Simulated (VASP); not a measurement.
Crystal: MgCdO.

```
CELL_PARAMETERS angstrom
3.22665 0.00000 0.00000
0.00000 3.22665 0.00000
0.00000 0.00000 5.23354
ATOMIC_POSITIONS crystal
Mg 0.00000 0.00000 0.13735
Cd 0.50000 0.50000 0.74558
O 0.50000 0.50000 0.33059
```

Base run:

* Program: VASP 6.6.1
* Functional: PBE
* Potentials or basis: VASP PAW PBE potentials, release 64 (Mg, Cd, O)
* Cutoff: 520 eV
* k mesh: 6 × 6 × 4
* Occupations: gaussian, width 0.1 eV
* Spin: no spin polarisation

Its results: band gap on the k mesh zero (band 10 reaches 3.91 eV, above the bottom of band 11 at 1.23 eV); pressure -8.8 GPa; largest force 2.325 eV/Å.

Q: The run is repeated on the same cell with these changes: potentials or basis from VASP PAW PBE potentials, release 64 (Mg, Cd, O) to VASP PAW PBE potentials, release 64 (Mg_sv, Cd_sv_GW, O); cutoff from 520 eV to 600 eV; further incar settings from ALGO = Normal; EDIFF = 1e-06; NBANDS = 17 to ALGO = Normal; EDIFF = 1e-06; NBANDS = 25; valence electrons from 20 to 36. What comes out?

A: Band gap on the k mesh zero (band 18 reaches 5.24 eV, above the bottom of band 19 at 2.56 eV); pressure -9.4 GPa; largest force 2.318 eV/Å.

Caveats: forces of over 1 eV/Å act on the atoms, so gaps and moduli don't describe the material at rest; the cutoff is under 1.25 times the usual one of these potentials, so pressure, stress and relaxed cells hold a basis-set (Pulay) error (some runs).

A closer look at the VASP input:

There is a fault in the input of one of the VASP runs behind these results (MgCdO, PBE, 6×6×4 mesh, Mg_sv Cd_sv_GW). ENCUT = 600 eV leaves little margin over the default cutoff (ENMAX) of the Mg_sv potential. An incomplete basis shows most in the stress, where it acts as a false pressure (Pulay stress), and so also in a relaxed cell. The usual choice for stresses is about 1.3 times the largest ENMAX.

The run was repeated with this line in the INCAR, and nothing else changed:

```
ENCUT = 650
```

|  | first run | second run |
| --- | --- | --- |
| pressure (GPa) | -9.36 | -9.22 |
| largest force on an atom (eV/Å) | 2.318 | 2.314 |

Here the values hardly move, which could only be known by checking.

Both runs used VASP 6.6.1, the later one in a build with local bug fixes that don't change this comparison. The second took 36 s on one core of an Intel Xeon 6975P-C, on a shared host.

The runs were launched with `mpirun -np 1 vasp_std > vasp.out`.
